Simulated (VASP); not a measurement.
# KF (Carobbiite): a GW gap and what it depends on, part 2 of 2

How far does the GW correction to the gap of KF (Carobbiite) depend on the settings? The starting structure is a measured crystal structure from the Crystallography Open Database. Cell and atoms stay as given.

VASP 6.6.1.

Results so far: G0W0 (response cutoff 100 eV, 4×4×4 mesh) 9.57 eV; G0W0 (response cutoff 160 eV, 4×4×4 mesh) 9.66 eV.

## Step 4: G0W0 (response cutoff 240 eV, 4×4×4 mesh)

Level of this step: G0W0 on LDA; plane waves and PAW (K_sv_GW, F_GW) (VASP).

It reads the orbitals and their derivatives (WAVECAR and WAVEDER) of a run with the empty bands, which follows a ground-state run; neither is shown.

Contents of INCAR:

```
SYSTEM = KF
PREC = Accurate
ENCUT = 520
ISMEAR = 0
SIGMA = 0.01
LREAL = .FALSE.
GGA = CA
NBANDS = 324
ALGO = EVGW0
NELMGW = 1
ENCUTGW = 240
NOMEGA = 40
PRECFOCK = Fast
NBANDSGW = 16
LWAVE = .FALSE.
LCHARG = .FALSE.
```

Contents of POSCAR:

```
KF
1.0
    0.0000000000      2.6735000000      2.6735000000
    2.6735000000      0.0000000000      2.6735000000
    2.6735000000      2.6735000000      0.0000000000
K F
1 1
Direct
    0.0000000000      0.0000000000      0.0000000000
    0.5000000000      0.5000000000      0.5000000000
```

Contents of KPOINTS:

```
Automatic mesh
0
Gamma
4 4 4
0 0 0
```

PAW data sets: K_sv_GW and F_GW (LDA family, release 64).

Started as:

```
> mpirun -np 4 vasp_std
```

Log:

```text
[banner, memory and clock lines left out]
running    4 mpi-ranks, on    1 nodes
[...]
|                                                                             |
|           W    W    AA    RRRRR   N    N  II  N    N   GGGG   !!!           |
|           W    W   A  A   R    R  NN   N  II  NN   N  G    G  !!!           |
|           W    W  A    A  R    R  N N  N  II  N N  N  G       !!!           |
|           W WW W  AAAAAA  RRRRR   N  N N  II  N  N N  G  GGG   !            |
|           WW  WW  A    A  R   R   N   NN  II  N   NN  G    G                |
|           W    W  A    A  R    R  N    N  II  N    N   GGGG   !!!           |
|                                                                             |
|     The default for ENCUTGWSOFT is different in this version of VASP.       |
|     please manually set ENCUTGWSOFT =240 in the INCAR file.                 |
|                                                                             |

 LDA part: xc-table for (Slater(with rela. corr.)+CA(PZ))
[...]
total number of BLAS operations       1494.42 Gflops
NQ=   4    0.2500    0.2500    0.0000,
|.........|.........|.........|.........|.........|.........|.........|.........
 performed       2485000 updates of chi_q(r,r)
 total number of BLAS operations       2041.62 Gflops
NQ=   5    0.5000    0.2500    0.0000,
|.........|.........|.........|.........|.........|.........|.........|.........
 performed       3430000 updates of chi_q(r,r)
 total number of BLAS operations       2806.66 Gflops
NQ=   6   -0.2500    0.2500    0.0000,
|.........|.........|.........|.........|.........|.........|.........|.........
 performed       4271000 updates of chi_q(r,r)
 total number of BLAS operations       3526.92 Gflops
NQ=   7    0.5000    0.5000    0.0000,
|.........|.........|.........|.........|.........|.........|.........|.........
 performed       4822000 updates of chi_q(r,r)
 total number of BLAS operations       3995.96 Gflops
NQ=   8   -0.2500    0.5000    0.2500,
|.........|.........|.........|.........|.........|.........|.........|.........
 performed       5539000 updates of chi_q(r,r)
 total number of BLAS operations       4613.55 Gflops
 resolving degeneracies of screened two electron integrals

 calculate QP shifts <psi_nk| G(iteration)W_0 |psi_nk>: iteration 1
 entering main loop
[key lines of the parts left out:]
E-fermi :   1.9907
```

Elapsed: 48 s, on 4 MPI ranks of Intel Xeon 6975P-C (Granite Rapids), shared host; peak memory 1.3 GiB.

OUTCAR, selected parts (step 4):

```text
 QP shifts <psi_nk| G(iteration)W_0 |psi_nk>: iteration 1
 for sc-GW calculations column KS-energies equals QP-energies in previous step
 and V_xc(KS)=  KS-energies - (<T + V_ion + V_H > + <T+V_H+V_ion>^1  + <V_x>^1)
 k-point   1 :       0.0000    0.0000    0.0000
  band No.  KS-energies  QP-energies   sigma(KS)   V_xc(KS)     V^pw_x(r,r')   Z            occupation Imag(sigma)
    ...
      5     -10.0035     -13.6218     -22.3335     -17.9970     -24.8154       0.8344       2.0000       0.0948
      6      -0.9069      -3.2604     -24.8197     -21.7726     -29.3848       0.7724       2.0000       0.1622
      7      -0.9069      -3.2604     -24.8197     -21.7726     -29.3848       0.7724       2.0000       0.1622
      8      -0.9069      -3.2604     -24.8197     -21.7726     -29.3848       0.7724       2.0000       0.1622
      9       4.8883       6.5051      -6.8435      -8.6815      -3.9530       0.8796       0.0000      -0.0893
     10       9.6048      12.3501      -7.8098     -10.9669      -4.5819       0.8696       0.0000      -0.1035
     11       9.6048      12.3501      -7.8098     -10.9669      -4.5819       0.8696       0.0000      -0.1035
     12       9.6048      12.3501      -7.8098     -10.9669      -4.5819       0.8696       0.0000      -0.1035
    ...

[... 1 part as in an earlier step ...]

[... 2 further parts left out ...]
[key lines of the parts left out:]
E-fermi :   1.9907
```

G0W0 (response cutoff 240 eV, 4×4×4 mesh): the quasiparticle gap on this mesh is 9.765 eV, +3.970 eV from the LDA gap on the same points, with 324 bands.

## Step 5: GW0 with iterated eigenvalues (response cutoff 160 eV, 4×4×4 mesh)

It reads the orbitals and their derivatives (WAVECAR and WAVEDER) of a run with the empty bands, which follows a ground-state run; neither is shown.

Changes to INCAR since step 4:

```diff
@@ -7,6 +7,6 @@
 GGA = CA
-NBANDS = 324
+NBANDS = 176
 ALGO = EVGW0
-NELMGW = 1
-ENCUTGW = 240
+NELMGW = 4
+ENCUTGW = 160
 NOMEGA = 40
```

POSCAR is that of step 4.

KPOINTS is that of step 4.

Started as:

```
> mpirun -np 4 vasp_std
```

Log:

```text
[banner, memory and clock lines left out]
running    4 mpi-ranks, on    1 nodes
[...]
[... a notice as in an earlier step ...]

 LDA part: xc-table for (Slater(with rela. corr.)+CA(PZ))
 , standard interpolation
 found WAVECAR, reading the header
 POSCAR, INCAR and KPOINTS ok, starting setup
[...]
reading WAVECAR
 the WAVECAR file was read successfully
 initial charge from wavefunction
 available memory per node:     65.95 GB, setting MAXMEM to     67532

 The Fermi energy was updated, please check that it is located mid-gap
 values below the HOMO (VB) or above the LUMO (CB) will cause erroneous energies
 E-fermi :   1.9907

 calculate exact exchange contribution
 the WAVEDER file was read successfully
energies w=
    0.000    0.000    1.188    0.000    2.369    0.000    3.536    0.000
    4.685    0.000    5.812    0.000    6.914    0.000    7.992    0.000
    9.046    0.000   10.079    0.000   11.093    0.000   12.093    0.000
[...]
total number of BLAS operations        216.31 Gflops
NQ=   4    0.2500    0.2500    0.0000,
|.........|.........|.........|.........|.........|.........|.........|.........
 performed       1334000 updates of chi_q(r,r)
 total number of BLAS operations        312.73 Gflops
NQ=   5    0.5000    0.2500    0.0000,
|.........|.........|.........|.........|.........|.........|.........|.........
 performed       1843000 updates of chi_q(r,r)
 total number of BLAS operations        441.99 Gflops
NQ=   6   -0.2500    0.2500    0.0000,
|.........|.........|.........|.........|.........|.........|.........|.........
 performed       2296000 updates of chi_q(r,r)
 total number of BLAS operations        546.87 Gflops
NQ=   7    0.5000    0.5000    0.0000,
|.........|.........|.........|.........|.........|.........|.........|.........
 performed       2591000 updates of chi_q(r,r)
 total number of BLAS operations        632.33 Gflops
NQ=   8   -0.2500    0.5000    0.2500,
|.........|.........|.........|.........|.........|.........|.........|.........
 performed       2977000 updates of chi_q(r,r)
 total number of BLAS operations        728.00 Gflops
 resolving degeneracies of screened two electron integrals

 calculate QP shifts <psi_nk| G(iteration)W_0 |psi_nk>: iteration 4
 entering main loop
```

Elapsed: 66 s, on 4 MPI ranks; peak memory 0.83 GiB.

Parts of OUTCAR (step 5):

```text
 QP shifts <psi_nk| G(iteration)W_0 |psi_nk>: iteration 2
 k-point   1 :       0.0000    0.0000    0.0000
  band No. old QP-enery  QP-energies   sigma(KS)   T+V_ion+V_H  V^pw_x(r,r')   Z            occupation Imag(sigma)
    ...
      5     -13.4518     -13.8822     -21.9599       7.9935     -24.8154       0.8364       2.0000       0.1611
      6      -3.1374      -3.5908     -24.5871      20.8657     -29.3848       0.7764       2.0000       0.1906
      7      -3.1374      -3.5908     -24.5871      20.8657     -29.3848       0.7764       2.0000       0.1906
      8      -3.1374      -3.5908     -24.5871      20.8657     -29.3848       0.7764       2.0000       0.1906
      9       6.5255       6.6984      -6.8485      13.5698      -3.9530       0.8832       0.0000      -0.0789
     10      12.3995      12.6669      -7.8627      20.5717      -4.5819       0.8638       0.0000      -0.1081
     11      12.3995      12.6669      -7.8627      20.5717      -4.5819       0.8638       0.0000      -0.1081
     12      12.3995      12.6669      -7.8627      20.5717      -4.5819       0.8638       0.0000      -0.1081
    ...

 QP shifts <psi_nk| G(iteration)W_0 |psi_nk>: iteration 3
 k-point   1 :       0.0000    0.0000    0.0000
  band No. old QP-enery  QP-energies   sigma(KS)   T+V_ion+V_H  V^pw_x(r,r')   Z            occupation Imag(sigma)
    ...
      5     -13.8822     -13.9477     -21.9540       7.9935     -24.8154       0.8361       2.0000       0.1593
      6      -3.5908      -3.6867     -24.5799      20.8657     -29.3848       0.7770       2.0000       0.1915
      7      -3.5908      -3.6867     -24.5799      20.8657     -29.3848       0.7770       2.0000       0.1915
      8      -3.5908      -3.6867     -24.5799      20.8657     -29.3848       0.7770       2.0000       0.1915
      9       6.6984       6.7090      -6.8594      13.5698      -3.9530       0.8800       0.0000      -0.0801
     10      12.6669      12.6886      -7.8798      20.5717      -4.5819       0.8670       0.0000      -0.1066
     11      12.6669      12.6886      -7.8798      20.5717      -4.5819       0.8670       0.0000      -0.1066
     12      12.6669      12.6886      -7.8798      20.5717      -4.5819       0.8670       0.0000      -0.1066
    ...

 QP shifts <psi_nk| G(iteration)W_0 |psi_nk>: iteration 4
 k-point   1 :       0.0000    0.0000    0.0000
  band No. old QP-enery  QP-energies   sigma(KS)   T+V_ion+V_H  V^pw_x(r,r')   Z            occupation Imag(sigma)
    ...
      5     -13.9477     -13.9584     -21.9541       7.9935     -24.8154       0.8363       2.0000       0.1589
      6      -3.6867      -3.7072     -24.5788      20.8657     -29.3848       0.7772       2.0000       0.1917
      7      -3.6867      -3.7072     -24.5788      20.8657     -29.3848       0.7772       2.0000       0.1917
      8      -3.6867      -3.7072     -24.5788      20.8657     -29.3848       0.7772       2.0000       0.1917
      9       6.7090       6.7083      -6.8616      13.5698      -3.9530       0.8801       0.0000      -0.0795
     10      12.6886      12.6904      -7.8810      20.5717      -4.5819       0.8705       0.0000      -0.1063
     11      12.6886      12.6904      -7.8810      20.5717      -4.5819       0.8705       0.0000      -0.1063
     12      12.6886      12.6904      -7.8810      20.5717      -4.5819       0.8705       0.0000      -0.1063
    ...

[... 3 parts as in an earlier step ...]

[... 1 further part left out ...]
[key lines of the parts left out:]
E-fermi :   1.9907
```

GW0 with iterated eigenvalues (response cutoff 160 eV, 4×4×4 mesh): the quasiparticle gap on this mesh is 10.415 eV, +4.620 eV from the LDA gap on the same points, with 176 bands.

## Step 6: G0W0 (response cutoff 100 eV, 5×5×5 mesh)

It reads the orbitals and their derivatives (WAVECAR and WAVEDER) of a run with the empty bands, which follows a ground-state run; neither is shown.

Changes to INCAR since step 5:

```diff
@@ -7,6 +7,6 @@
 GGA = CA
-NBANDS = 176
+NBANDS = 88
 ALGO = EVGW0
-NELMGW = 4
-ENCUTGW = 160
+NELMGW = 1
+ENCUTGW = 100
 NOMEGA = 40
```

POSCAR is that of step 5.

Contents of KPOINTS:

```
Automatic mesh
0
Gamma
5 5 5
0 0 0
```

Started as:

```
> mpirun -np 4 vasp_std
```

Log:

```text
[banner, memory and clock lines left out]
running    4 mpi-ranks, on    1 nodes
[...]
[... a notice as in an earlier step ...]

 LDA part: xc-table for (Slater(with rela. corr.)+CA(PZ))
 , standard interpolation
 found WAVECAR, reading the header
 POSCAR, INCAR and KPOINTS ok, starting setup
[...]
reading WAVECAR
 the WAVECAR file was read successfully
 initial charge from wavefunction
 available memory per node:     66.79 GB, setting MAXMEM to     68392

 The Fermi energy was updated, please check that it is located mid-gap
 values below the HOMO (VB) or above the LUMO (CB) will cause erroneous energies
 E-fermi :   1.9906

 calculate exact exchange contribution
 the WAVEDER file was read successfully
energies w=
    0.000    0.000    1.207    0.000    2.407    0.000    3.593    0.000
    4.760    0.000    5.905    0.000    7.025    0.000    8.120    0.000
    9.191    0.000   10.241    0.000   11.271    0.000   12.288    0.000
[...]
total number of BLAS operations         99.32 Gflops
NQ=   6   -0.4000    0.2000    0.0000,
|.........|.........|.........|.........|.........|.........|.........|.........
 performed       2166000 updates of chi_q(r,r)
 total number of BLAS operations        128.94 Gflops
NQ=   7   -0.2000    0.2000    0.0000,
|.........|.........|.........|.........|.........|.........|.........|.........
 performed       2565000 updates of chi_q(r,r)
 total number of BLAS operations        152.02 Gflops
NQ=   8    0.4000    0.4000    0.0000,
|.........|.........|.........|.........|.........|.........|.........|.........
 performed       2879000 updates of chi_q(r,r)
 total number of BLAS operations        171.53 Gflops
NQ=   9   -0.4000    0.4000    0.0000,
|.........|.........|.........|.........|.........|.........|.........|.........
 performed       3278000 updates of chi_q(r,r)
 total number of BLAS operations        200.37 Gflops
NQ=  10   -0.4000    0.4000    0.2000,
|.........|.........|.........|.........|.........|.........|.........|.........
 performed       3761000 updates of chi_q(r,r)
 total number of BLAS operations        231.72 Gflops
 resolving degeneracies of screened two electron integrals

 calculate QP shifts <psi_nk| G(iteration)W_0 |psi_nk>: iteration 1
 entering main loop
```

Wall time 20 s (4 MPI ranks); peak memory 0.77 GiB.

Parts of OUTCAR (step 6):

```text
 QP shifts <psi_nk| G(iteration)W_0 |psi_nk>: iteration 1
 for sc-GW calculations column KS-energies equals QP-energies in previous step
 and V_xc(KS)=  KS-energies - (<T + V_ion + V_H > + <T+V_H+V_ion>^1  + <V_x>^1)
 k-point   1 :       0.0000    0.0000    0.0000
  band No.  KS-energies  QP-energies   sigma(KS)   V_xc(KS)     V^pw_x(r,r')   Z            occupation Imag(sigma)
    ...
      5     -10.0035     -13.2482     -21.8643     -17.9971     -24.8082       0.8390       2.0000       0.1401
      6      -0.9071      -3.0379     -24.5066     -21.7717     -29.3719       0.7791       2.0000       0.1893
      7      -0.9071      -3.0379     -24.5066     -21.7717     -29.3719       0.7791       2.0000       0.1893
      8      -0.9071      -3.0379     -24.5066     -21.7717     -29.3719       0.7791       2.0000       0.1893
      9       4.8882       6.5294      -6.8220      -8.6815      -3.9724       0.8825       0.0000      -0.0812
     10       9.6048      12.5004      -7.6459     -10.9669      -4.5870       0.8719       0.0000      -0.0965
     11       9.6048      12.5004      -7.6459     -10.9669      -4.5870       0.8719       0.0000      -0.0965
     12       9.6048      12.5004      -7.6459     -10.9669      -4.5870       0.8719       0.0000      -0.0965
    ...

[... 1 part as in an earlier step ...]

[... 2 further parts left out ...]
[key lines of the parts left out:]
E-fermi :   1.9906
```

G0W0 (response cutoff 100 eV, 5×5×5 mesh): the quasiparticle gap on this mesh is 9.567 eV, +3.772 eV from the LDA gap on the same points, with 88 bands.

## Step 7: All runs side by side

| run | LDA gap on the mesh (eV) | GW gap (eV) | correction (eV) | bands |
| --- | --- | --- | --- | --- |
| G0W0 (response cutoff 100 eV, 4×4×4 mesh) | 5.795 | 9.573 | 3.778 | 88 |
| G0W0 (response cutoff 160 eV, 4×4×4 mesh) | 5.795 | 9.663 | 3.868 | 176 |
| G0W0 (response cutoff 240 eV, 4×4×4 mesh) | 5.795 | 9.765 | 3.97 | 324 |
| GW0 with iterated eigenvalues (response cutoff 160 eV, 4×4×4 mesh) | 5.795 | 10.415 | 4.62 | 176 |
| G0W0 (response cutoff 100 eV, 5×5×5 mesh) | 5.795 | 9.567 | 3.772 | 88 |

## Step 8: What came out

```json
{
  "gap, G0W0 (response cutoff 100 eV, 4×4×4 mesh)": "9.573 eV",
  "gap, G0W0 (response cutoff 160 eV, 4×4×4 mesh)": "9.663 eV",
  "gap, G0W0 (response cutoff 240 eV, 4×4×4 mesh)": "9.765 eV",
  "gap, GW0 with iterated eigenvalues (response cutoff 160 eV, 4×4×4 mesh)": "10.415 eV",
  "gap, G0W0 (response cutoff 100 eV, 5×5×5 mesh)": "9.567 eV"
}
```

**Reading.** The correction to the LDA gap of KF (Carobbiite) is +3.778 eV at a response cutoff of 100 eV, +3.868 eV at a response cutoff of 160 eV, +3.970 eV at a response cutoff of 240 eV. The number of bands rises with the cutoff. On a 5×5×5 mesh in place of 4×4×4 the correction is +3.772 eV against +3.778 eV. Iterating the eigenvalues in G raises the gap by +0.753 eV. From a response cutoff of 160 to 240 eV the correction still moves by +0.103 eV, so cutoff and bands aren't shown to be converged. The LDA gap along the bands, from another run on this structure, is 5.786 eV. On the 4×4×4 mesh it is 5.795 eV, so this mesh comes close to the edges. On the 5×5×5 mesh it is 5.795 eV, so this mesh comes close to the edges. Further runs on this material are not shown.

## Rerun on a finer frequency grid

VASP gave no warning about it, but the frequency grid of the run of step 5 is coarse. With NOMEGA = 40 and the range left to VASP, the grid reaches 281 eV, and near 10 eV its points lie 1.03 eV apart. Unless CSHIFT is set, fewer frequencies also mean a wider broadening of the response, and a wide broadening shifts the quasiparticle levels.

The cure is more frequencies, with the end of the grid's dense part (OMEGAMAX) set by hand. CSHIFT is fixed as well, or the broadening would change with every grid. After a fresh ground state and empty bands, the GW step runs with these changes:

```diff
-NOMEGA = 40
+NOMEGA = 384
+MAXMEM = 1400
+OMEGAMAX = 30
+CSHIFT = 0.2
```

MAXMEM only caps each rank's memory. Started by `mpirun -np 8 vasp_std`, it gives these band edges in OUTCAR:

```text
 k-point   1 :       0.0000    0.0000    0.0000
  band No. old QP-enery  QP-energies   sigma(KS)   T+V_ion+V_H  V^pw_x(r,r')   Z            occupation Imag(sigma)
    ...
      8      -3.6643      -3.6840     -24.5547      20.8650     -29.3846       0.7777       2.0000       0.0441
      9       6.6955       6.6964      -6.8733      13.5698      -3.9531       0.8922       0.0000      -0.0232
```

The series that tests it:

| run | NOMEGA | OMEGAMAX (eV) | CSHIFT (eV) | spacing near 10 eV (eV) | gap (eV) | wall time |
| --- | --- | --- | --- | --- | --- | --- |
| first run | 40 | default | default | 1.03 | 10.415 | 66 s |
| the same again | 40 | default | default | 1.03 | 10.416 | 77 s |
| test | 192 | 30 | 0.4 | 0.30 | 10.393 | 1.7 min |
| test | 192 | 30 | 0.2 | 0.30 | 10.371 | 93 s |
| rerun | 384 | 30 | 0.2 | 0.15 | 10.380 | 2.2 min |

Doubling the grid from 192 to 384 points moves the gap by 9 meV. Halving the broadening from 0.4 to 0.2 eV moves it by 21 meV. So the frequency integration is now good to about 0.03 eV. Differences are taken before rounding. The first run was on 4 MPI ranks of Intel Xeon 6975P-C (Granite Rapids), shared host. The new runs used another build of VASP 6.6.1, on 8 MPI ranks of AMD EPYC (Zen 3) in a virtual machine, shared host.

Each of these GW runs was repeated in this way:

| run | first gap (eV) | rerun (eV) | change (eV) | NOMEGA | last doubling (eV) | wall time, on various hosts |
| --- | --- | --- | --- | --- | --- | --- |
| G0W0 on LDA, 88 bands, ENCUTGW 100 eV, 4×4×4 mesh | 9.573 | 9.565 | -0.007 | 40 → 384 | -0.006 | 8.6 s (4 ranks) → 22 s (4 ranks) |
| G0W0 on LDA, 176 bands, ENCUTGW 160 eV, 4×4×4 mesh | 9.663 | 9.657 | -0.006 | 40 → 384 | 0.000 | 18 s (4 ranks) → 49 s (4 ranks) |
| evGW0 on LDA, 176 bands, ENCUTGW 160 eV, 4×4×4 mesh (step 5) | 10.415 | 10.380 | -0.035 | 40 → 384 | +0.009 | 66 s (4 ranks) → 2.2 min (8 ranks) |
| G0W0 on LDA, 324 bands, ENCUTGW 240 eV, 4×4×4 mesh (step 4) | 9.765 | 9.761 | -0.004 | 40 → 384 | -0.006 | 48 s (4 ranks) → 2.8 min (6 ranks) |
| G0W0 on LDA, 88 bands, ENCUTGW 100 eV, 5×5×5 mesh (step 6) | 9.567 | 9.557 | -0.010 | 40 → 384 | +0.003 | 20 s (4 ranks) → 52 s (4 ranks) |

The gaps move by -0.04 to 0.00 eV, and the reruns' values replace the first ones. The error isn't the same in every run: differences between these gaps change by up to 0.03 eV, so comparisons between the runs should be read from the reruns too. Anything else that rests on VASP's first quasiparticle levels still carries the first grid's error. The reruns keep the bands, response cutoff and k mesh of the first, so they say nothing about convergence in those.

[Lines on the potential files, build, host, timing and source positions are cut from VASP's logs without a mark.]

[Logs are printed without paths, hosts, clocks, repeated set-up lines and the standing remarks that a program may print on its own settings, such as how far it seeks lower states.]

[Hosts, paths, dates, database ids (printed as entryN), source tags and the programs' standing remarks are cut or masked in the printed files.]
